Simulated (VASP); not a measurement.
Runs of VASP 6.6.1 on Ce3CoBr3. The structure is that of space group Pm-3m (No. 221), or close to it. The cells are those of the table. 

```tsv
task	level	cell	cutoff (eV)	smearing	gap on the mesh (eV)	pressure (GPa)	relaxed volume (Å³/atom)
single point	PBEsol+D4	a = 5.721 Å, 7 atoms	520	methfessel-paxton 0.001 eV	none	-0.1	-
relaxation of cell and atoms	PBEsol+D4	relaxed from a = 5.907 Å, 7 atoms	600	methfessel-paxton 0.001 eV	none	0.0	26.71
single point	PBEsol	a = 5.777 Å, 7 atoms	520	fermi-dirac 0.1 eV	none	(a)	-
single point	PBEsol	a = 5.792 Å, 7 atoms	520	fermi-dirac 0.15 eV	none	(b)	-
relaxation of cell and atoms	PBEsol	relaxed from a = 5.907 Å, 7 atoms	600	fermi-dirac 0.1 eV	none	0.0	27.42
relaxation of cell and atoms	PBEsol	relaxed from a = 5.907 Å, 7 atoms	600	fermi-dirac 0.15 eV	none	0.0	27.52
```

Alike in all rows: potentials or basis VASP PAW PBE potentials, release 64 (Ce, Co, Br); no spin polarisation; k mesh 3 × 3 × 3.

Q: Fill in the values left out.

A: (a) -0.3; (b) -0.4.

Caveats: some runs use coarse meshes; the PAW data sets were made with another functional, which shifts forces and pressure a little; spin-orbit coupling is left out, which moves the levels of the heavy elements; the run has no spin polarisation; semilocal functionals describe open f shells poorly, which spoils levels, moments and volumes; the highest band isn't always empty, so the run may have too few bands (at least some runs).

A k mesh can miss the band edges, and the runs leave out spin-orbit coupling on Br, Ce.

A gap of «none» marks levels without a gap at the run's occupations.

Wall times with 7 atoms in the input: PBEsol+D4 single point, 61 s; PBEsol single point (2 runs), 2 to 2.1 min each; PBEsol+D4 cell relaxation, 3.2 min; PBEsol cell relaxation (2 runs), 4.1 to 9.7 min each. They ran on one MPI rank of Intel Xeon Platinum 8488C (Sapphire Rapids). Launch command: `mpirun -np 1 vasp_std > vasp.out`. The times give a sense of scale, and aren't a controlled comparison. The hosts were shared, so the times are rough.

A second look at the settings:

The output of some of the VASP runs behind these results holds a warning:

```
Your highest band is occupied at some k-points! Unless you are
performing a calculation for an insulator or semiconductor, without
unoccupied bands, you have included TOO FEW BANDS!! Please increase
the parameter NBANDS in file INCAR to ensure that the highest band
is unoccupied at all k-points. It is always recommended to include
a few unoccupied bands to accelerate the convergence of
molecular-dynamics runs (even for insulators or semiconductors),
since the presence of unoccupied bands improves wavefunction
prediction and helps to suppress 'band-crossings'.
```

With so few bands the highest one wasn't always empty. A run without an empty band can't tell whether further states should be occupied, and if they should, its results are off.

Each run in the table below was done again with the change shown and all else as before. The warning no longer appears. No other runs are compared here.

| run | change | quantity | first run | second run |
| --- | --- | --- | --- | --- |
| Ce3CoBr3, PBEsol, 3×3×3 mesh, EDIFF 1e-06, SIGMA 0.15 | NBANDS default → 55 | relaxed volume per atom (Å³) | 27.52 | 27.70 |
| Ce3CoBr3, PBEsol, 3×3×3 mesh, EDIFF 1e-07, SIGMA 0.1 | NBANDS default → 55 | relaxed volume per atom (Å³) | 27.42 | 27.49 |

As far as this setting goes, the second runs' values are the better ones. The other settings and the input cells are as before, and weren't tested. What the text above works out from the first values needs another look.

All runs used VASP 6.6.1, the later ones in a build with local bug fixes that don't change this comparison. The second runs took 234 s to 272 s each on one core of an Intel Xeon, on a shared host.
